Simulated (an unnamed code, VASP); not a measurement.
# GaAs in two plane-wave programs, part 3 of 3

Aim: how closely do two programs agree when they are given the same cell, functional and k mesh? The cell is taken from a series of runs on this material, whose earlier steps may have relaxed, scaled, displaced or heated it; both programs get it as it stands.

VASP 6.6.1 and the unnamed code.

So far: The structure; the unnamed code: zone-centre phonons, PBEsol, pair 1; VASP: zone-centre phonons, PBEsol, pair 1; Differences; the unnamed code: zone-centre phonons, PBEsol, pair 2.

### Step 6. VASP: zone-centre phonons, PBEsol, pair 2

Level of this step: PBEsol; plane waves and PAW (Ga_d, As) (VASP).

The same cell, functional and mesh now go to VASP, with its own data sets.

INCAR

```
SYSTEM = GaAs
PREC = Accurate
ENCUT = 500
EDIFF = 1E-08
NELM = 120
ISMEAR = 0
SIGMA = 0.01
LREAL = .FALSE.
ALGO = Normal
GGA = PS
NBANDS = 15
LORBIT = 11
LWAVE = .FALSE.
LCHARG = .FALSE.
ISIF = 2
LDIPOL = .TRUE.
IDIPOL = 3
DIPOL = 0.5 0.5 0.402
LVHAR = .TRUE.
IBRION = 8
LASPH = .TRUE.
GGA_COMPAT = .FALSE.
EFERMI = MIDGAP
NELMDL = -8
KPAR = 2
```

POSCAR

```
GaAs
1.0
    4.1904553632      0.0000000000      0.0000000000
   -2.0952276816      3.4562293313      0.0000000000
    0.0000000000      0.0000000000     24.9000000000
Ga As
1 1
Direct
    0.3308271188      0.6616542375      0.4119069320
    0.6691728812      0.3383457625      0.3913059194
```

KPOINTS

```
Automatic mesh
0
Gamma
9 9 1
0 0 0
```

PAW data sets: Ga_d and As (PBE family, release 64).

Command:

```
$ mpirun -np 2 vasp_std
```

Numbers of over 12 decimals in the logs are rounded to 6 here.

Output:

```text
[banner, memory and clock lines left out]
running    2 mpi-ranks, on    1 nodes
[...]
[... a notice as in an earlier step ...]

 LDA part: xc-table for (Slater+PW92), standard interpolation
 POSCAR, INCAR and KPOINTS ok, starting setup
[...]
entering main loop
       N       E                     dE             d eps       ncg     rms          rms(c)
DAV:   1     0.766388608242E+02    0.76639E+02   -0.68951E+03   918   0.830E+02
DAV:   2    -0.197806487020E+00   -0.76837E+02   -0.73506E+02   948   0.168E+02
DAV:   3    -0.804875109380E+01   -0.78509E+01   -0.78096E+01   941   0.551E+01
DAV:   4    -0.839313322361E+01   -0.34438E+00   -0.34395E+00  1117   0.125E+01
[...]
DAV:  27    -0.806467717957E+01   -0.65023E-07   -0.35370E-10   627   0.994E-05    0.170E-05
DAV:  28    -0.806467719228E+01   -0.12717E-07    0.59171E-10   711   0.814E-05    0.751E-06
DAV:  29    -0.806467719489E+01   -0.26084E-08    0.76840E-10   746   0.609E-05
   1 F= -.80646772E+01 E0= -.80646772E+01  d E =0.000000E+00
[...]
RMM:  14    -0.437179420416E-01    0.11401E-07    0.54756E-10  1569   0.220E-05    0.162E-06
RMM:  15    -0.437179307387E-01    0.11303E-07   -0.31700E-10  1483   0.136E-05    0.981E-07
RMM:  16    -0.437179303086E-01    0.43003E-09    0.23927E-10  1460   0.122E-05    0.670E-07
 first order change of Fermi-energy  -0.15550E-01
 force on displaced ion       2 direction 2 :   0.000 -10.103   0.125
 Linear response progress:
  Degree of freedom:   6/  6
       N       E                     dE             d eps       ncg     rms          rms(c)
RMM:   1    -0.573709946796E-01   -0.57371E-01    0.31066E-02  1560   0.985E-01
RMM:   2    -0.572453226420E-01    0.12567E-03   -0.18583E-03  1466   0.261E-01    0.681E-02
RMM:   3    -0.566750933783E-01    0.57023E-03   -0.89972E-04  1431   0.144E-01    0.251E-02
RMM:   4    -0.566678893620E-01    0.72040E-05   -0.13733E-04  1567   0.620E-02    0.167E-02
[...]
RMM:  13    -0.569521701899E-01    0.21625E-05   -0.34686E-08  1447   0.421E-04    0.402E-05
RMM:  14    -0.569510569047E-01    0.11133E-05   -0.12672E-08  1457   0.237E-04    0.132E-05
RMM:  15    -0.569510573491E-01   -0.44445E-09   -0.15116E-09  1584   0.853E-05    0.932E-06
 first order change of Fermi-energy  -0.12682E+01
 force on displaced ion       2 direction 3 :  -0.000   0.134  -4.030
 Linear response finished
```

Hardware: 2 MPI ranks of Intel Xeon 6975P-C (Granite Rapids), shared host.

Parts of OUTCAR (step 6):

```text
  Total       -2.1267463     -0.7107088     -0.0004910      0.0000000     -0.0000647      0.0000000
  in kB       -9.4485061     -3.1574693     -0.0021813      0.0000000     -0.0002874      0.0000000
  external PRESSURE =      -4.2027189 kB  Pullay stress =       0.0000000 kB

 POSITION                                       TOTAL-FORCE (eV/Angst)
 -----------------------------------------------------------------------------------
      0.00000      2.28683     10.25648        -0.000000     -0.000227      0.004417
      2.09523      1.16940      9.74352         0.000000      0.000227     -0.004417
 -----------------------------------------------------------------------------------
    total drift:                               -0.000032     -0.000897      0.000611

[... 1 part as in an earlier step ...]

[... 1 further part left out ...]
```

### Step 7. Differences

What differs besides the data sets and the points named for the pairs above, as far as they apply: the data sets hold 28 valence electrons in the unnamed code (on its PAW soft_1 files) and 18 in VASP. Total energies have different zeros and are not compared.

Compared:

```
                              quantity  unnamed  VASP  difference
frequency 1 of the sorted lists (cm⁻¹)     0.0  -98.5       +98.5
```

That frequency is where the two lists differ most. Here are all the zone-centre modes by rising frequency (cm⁻¹; imaginary ones negative). Three are rigid translations and should lie at zero:

```
program                                   modes
 unnamed     0.0, 0.0, 0.0, 131.0, 263.8, 275.1
   VASP  -98.5, -0.3, -0.1, 122.5, 265.0, 275.9
```

Not compared: the zone-centre modes one by one (VASP has an acoustic mode far from zero). Where the cell holds vacuum, a pressure given here is an average over it and none of the material.

### Step 8. VASP: zone-centre phonons, PBEsol, pair 3

Second derivatives magnify differences that forces hide, and they need a tight electronic threshold.

INCAR is that of step 6.

POSCAR

```
GaAs
1.0
    3.9909098697      0.0000000000      0.0000000000
   -1.9954549348      3.6290407979      0.0000000000
    0.0000000000      0.0000000000     24.9000000000
Ga As
1 1
Direct
    0.3355575366      0.6711150732      0.4119102700
    0.6644424634      0.3288849268      0.3913025814
```

KPOINTS is that of step 6.

Command:

```
$ mpirun -np 2 vasp_std
```

Output:

```text
[... set-up lines as in an earlier step ...]
 entering main loop
       N       E                     dE             d eps       ncg     rms          rms(c)
DAV:   1     0.742633686984E+02    0.74263E+02   -0.68322E+03   918   0.823E+02
DAV:   2    -0.728333016938E+00   -0.74992E+02   -0.73426E+02   928   0.170E+02
DAV:   3    -0.810006675604E+01   -0.73717E+01   -0.73344E+01   963   0.529E+01
DAV:   4    -0.839170612404E+01   -0.29164E+00   -0.29132E+00  1072   0.117E+01
[...]
DAV:  27    -0.806370868982E+01   -0.57686E-07   -0.61772E-10   655   0.913E-05    0.194E-05
DAV:  28    -0.806370870154E+01   -0.11722E-07    0.21557E-10   739   0.544E-05    0.803E-06
DAV:  29    -0.806370870291E+01   -0.13674E-08    0.34619E-10   725   0.439E-05
   1 F= -.80637087E+01 E0= -.80637087E+01  d E =0.000000E+00
 Linear response reoptimize wavefunctions to high precision
DAV:   1    -0.806370870667E+01   -0.37621E-08    0.38908E-10   683   0.244E-05
DAV:   2    -0.806370870670E+01   -0.25466E-10    0.41501E-10   823   0.124E-05
 Linear response DOF=           6
 Linear response progress:
[...]
RMM:   8    -0.441703236518E-01   -0.11186E-05   -0.76996E-08  1467   0.148E-03    0.125E-04
RMM:   9    -0.441703108400E-01    0.12812E-07   -0.95445E-09  1547   0.602E-04    0.467E-05
RMM:  10    -0.441703152450E-01   -0.44050E-08   -0.60750E-09  1588   0.231E-04    0.129E-05
 first order change of Fermi-energy   0.13734E-02
 force on displaced ion       2 direction 2 :  -0.000  -9.362  -0.131
 Linear response progress:
  Degree of freedom:   6/  6
       N       E                     dE             d eps       ncg     rms          rms(c)
RMM:   1    -0.573189315024E-01   -0.57319E-01    0.30994E-02  1547   0.985E-01
RMM:   2    -0.571872881624E-01    0.13164E-03   -0.19117E-03  1466   0.263E-01    0.681E-02
RMM:   3    -0.566194389344E-01    0.56785E-03   -0.87654E-04  1430   0.143E-01    0.251E-02
RMM:   4    -0.566136055684E-01    0.58334E-05   -0.14438E-04  1573   0.624E-02    0.168E-02
[...]
RMM:  20    -0.568964873526E-01   -0.10722E-06   -0.17374E-10  1500   0.140E-05    0.609E-07
RMM:  21    -0.568965078867E-01   -0.20534E-07   -0.14653E-10  1442   0.126E-05    0.366E-07
RMM:  22    -0.568965077206E-01    0.16609E-09   -0.17600E-10  1380   0.106E-05    0.146E-07
 first order change of Fermi-energy  -0.12716E+01
 force on displaced ion       2 direction 3 :  -0.000  -0.129  -4.031
 Linear response finished
```

Hardware: 2 MPI ranks of Intel Xeon 6975P-C (Granite Rapids), shared host.

OUTCAR, selected parts (step 8):

```text
  Total       -0.6500096     -2.1825294     -0.0009051     -0.0000000     -0.0000840     -0.0000000
  in kB       -2.8878007     -9.6963342     -0.0040212     -0.0000000     -0.0003732     -0.0000000
  external PRESSURE =      -4.1960520 kB  Pullay stress =       0.0000000 kB

 POSITION                                       TOTAL-FORCE (eV/Angst)
 -----------------------------------------------------------------------------------
      0.00000      2.43550     10.25657         0.000000      0.000122      0.004807
      1.99545      1.19354      9.74343        -0.000000     -0.000122     -0.004807
 -----------------------------------------------------------------------------------
    total drift:                               -0.000001      0.000457      0.000962

[... 1 part as in an earlier step ...]

[... 1 further part left out ...]
```

### Step 9. The unnamed code: zone-centre phonons, PBEsol, pair 3

The same cell, functional and mesh now go to the unnamed code, which takes its cutoff from its data sets.

The cell is taken from a series of runs on this material, whose earlier steps may have relaxed, scaled, displaced or heated it; both programs get it as it stands.

input.yaml

```yaml
crystal:
  lattice:
    - [3.9909098697, 0.0, 0.0]
    - [-1.9954549348, 3.6290407979, 0.0]
    - [0.0, 0.0, 24.9]
  atoms:
    - { symbol: Ga, position: [0.3355575366, 0.6711150732, 0.41191027] }
    - { symbol: As, position: [0.6644424634, 0.3288849268, 0.3913025814] }
  periodic: [true, true, false]
kpoints:
  mp_grid: { grid: [9, 9, 1] }
hamiltonian:
  xc: pbesol
  pseudopotentials: { kind: paw, paw: { folder: soft_1 }, xc_functional: pbe }
scf:
  occupations: { method: fixed }
output:
  eigenvalues: true
phonons:
  method: dfpt
```

Command:

```
$ dft run input.yaml --threads 4 --pin off --max-ram 16384MiB --backend cpu --events-out ev --progress --plain --runs-dir out
```

Output:

```text
[...]
Crystal: 2 atoms, lattice volume = 360.631 Å³
Basis set: ecut = 420 eV, 7021 PW (Γ), exchange–correlation on 60×60×360 points (8 copies of the dense FFT grid, shifted against one another)
Bands: 18, of which v1, the nominal top of the filled ones, is band 14 counted from 1 (13 counted from 0)
Symmetry: 2 space group operations
k-points: 25 of 81 (time reversal used)
[...]
k-point 2: bands = [... 10 lower, -15.9862, -9.0754, -6.7646, -6.0198, -2.7115, -1.6298 (-1.6297°), -0.2902, 0.3146]
  k-point 24: bands = [... 10 lower, -15.2100, -10.5753, -7.7371, -5.9086, -2.7528, -1.0703, -0.2630, 0.9349]
  ° read free of the cell's end (the report's vacuum.weakly_bound_levels)
[...]
ASR residual: 1.427e-4 → 0.000e0 eV/Å²; symmetrization residual: 1.067e-5 eV/Å²
  ASR residual per site (eV/Å²): 7.04e-5 1.43e-4
  Γ frequencies (cm⁻¹): 0.00 0.00 0.00 131.01 264.73 274.29
[...]
[key lines of the parts left out:]
SCF converged after 11 iterations
Free energy (F): -8555.839595 eV
Fermi energy:    -5.258527 eV
```

The job ended after 32 s (4 threads of Arm Neoverse V1, shared host; peak memory 1.1 GiB).

### Step 10. Differences

What differs besides the data sets and the points named for the pairs above, as far as they apply: the data sets hold 28 valence electrons in the unnamed code (on its PAW soft_1 files) and 18 in VASP. Total energies have different zeros and are not compared.

Both answers:

```
                              quantity  unnamed  VASP  difference
frequency 1 of the sorted lists (cm⁻¹)     0.0  -98.8       +98.8
```

That frequency is where the two lists differ most. Here are all the zone-centre modes by rising frequency (cm⁻¹; imaginary ones negative). Three are rigid translations and should lie at zero:

```
program                                   modes
 unnamed     0.0, 0.0, 0.0, 131.0, 264.7, 274.3
   VASP  -98.8, -0.3, -0.1, 122.5, 265.4, 274.6
```

Not compared: the zone-centre modes one by one (VASP has an acoustic mode far from zero). Where the cell holds vacuum, a pressure given here is an average over it and none of the material.

### Step 11. Summary of results

```
difference in frequency 1 of the sorted lists (zone-centre phonons, PBEsol, pair 1) : 99 cm⁻¹
difference in frequency 1 of the sorted lists (zone-centre phonons, PBEsol, pair 2) : 99 cm⁻¹
difference in frequency 1 of the sorted lists (zone-centre phonons, PBEsol, pair 3) : 99 cm⁻¹
```

In words: The difference in frequency 1 of the sorted lists is 99 cm⁻¹ (zone-centre phonons, PBEsol, pair 1). The data sets hold unlike numbers of valence electrons (28 in the unnamed code and 18 in VASP), so part of the differences may come from the potentials. What causes the difference of the zone-centre phonons, PBEsol, pair 1 pair stays open here. What causes the difference of the zone-centre phonons, PBEsol, pair 2 pair stays open here. What causes the difference of the zone-centre phonons, PBEsol, pair 3 pair stays open here. 2 further pairs of this series are not shown here. How closely two codes agree says nothing of how well the functional describes the real material.

### Going back: the dipole correction in a response run

Step 3, named below, is in an earlier part.

The input of VASP's phonon run in step 8 combines linear response (IBRION = 8) with the dipole correction (LDIPOL). VASP doesn't warn of that, but in this version the combination can spoil the modes that move atoms along the normal. The modes show it: a free slab can be moved in any direction at no cost, so three of them must be zero, yet only two lie within 10 cm⁻¹ of zero.

The rerun leaves the dipole correction out. Changes to INCAR:

```diff
-LDIPOL = .TRUE.
-IDIPOL = 3
-DIPOL = 0.5 0.5 0.402
-LVHAR = .TRUE.
-KPAR = 2
+KPAR = 8
```

KPAR shares the k points among the ranks. The runs of the test:

| run | LDIPOL |
| --- | --- |
| first run | on |
| rerun | off |
| finite displacements | on |

The modes in cm⁻¹, with imaginary ones negative and each column sorted, so that a row need not be the same vibration throughout:

| no. | first run | rerun | finite displacements | unnamed code, unchanged |
| --- | --- | --- | --- | --- |
| 1 | -98.8 | -0.3 | -0.3 | 0.0 |
| 2 | -0.3 | -0.3 | -0.2 | 0.0 |
| 3 | -0.1 | -0.1 | 0.0 | 0.0 |
| 4 | 122.5 | 129.6 | 129.8 | 131.0 |
| 5 | 265.4 | 265.4 | 265.5 | 264.7 |
| 6 | 274.6 | 274.6 | 274.8 | 274.3 |

Finite displacements (IBRION = 6) are an independent check, and do work with the dipole correction. Row by row, the rerun and that check differ by at most 0.3 cm⁻¹. The first run was on 2 MPI ranks of Intel Xeon 6975P-C (Granite Rapids), shared host. The new runs used another build of VASP 6.6.1, on 8 MPI ranks of AMD EPYC (Zen 3) in a virtual machine, shared host.

Other runs of this study shared this setting, and were rerun too (modes are numbered from the lowest):

| run | quantity | first | rerun |
| --- | --- | --- | --- |
| PBEsol phonon run, first cell vector 3.991 Å (step 3) | mode 1 (cm⁻¹) | -98.6 | -0.3 |
|  | mode 4 (cm⁻¹) | 123.4 | 131.0 |
| PBEsol phonon run, first cell vector 4.190 Å (step 6) | mode 1 (cm⁻¹) | -98.5 | -0.3 |
|  | mode 4 (cm⁻¹) | 122.5 | 129.9 |

Row by row, the first run and the rerun differ most at no. 1 (-98.8 against -0.3 cm⁻¹) and no. 4 (122.5 against 129.6 cm⁻¹). Row by row, the rerun and the unnamed code differ by at most 1.4 cm⁻¹. These values supersede the first ones. Other numbers and conclusions above still rest on the first settings, and may be off too.

[Lines on the potential files, build, host, timing and source positions are cut from VASP's logs without a mark.]

[Logs are printed without paths, hosts, clocks, repeated set-up lines and the standing remarks that a program may print on its own settings, such as how far it seeks lower states.]

[Hosts, paths, dates, database ids (printed as entryN), source tags and the programs' standing remarks are cut or masked in the printed files.]

[VASP runs that did not converge can be left out without a line of their own.]
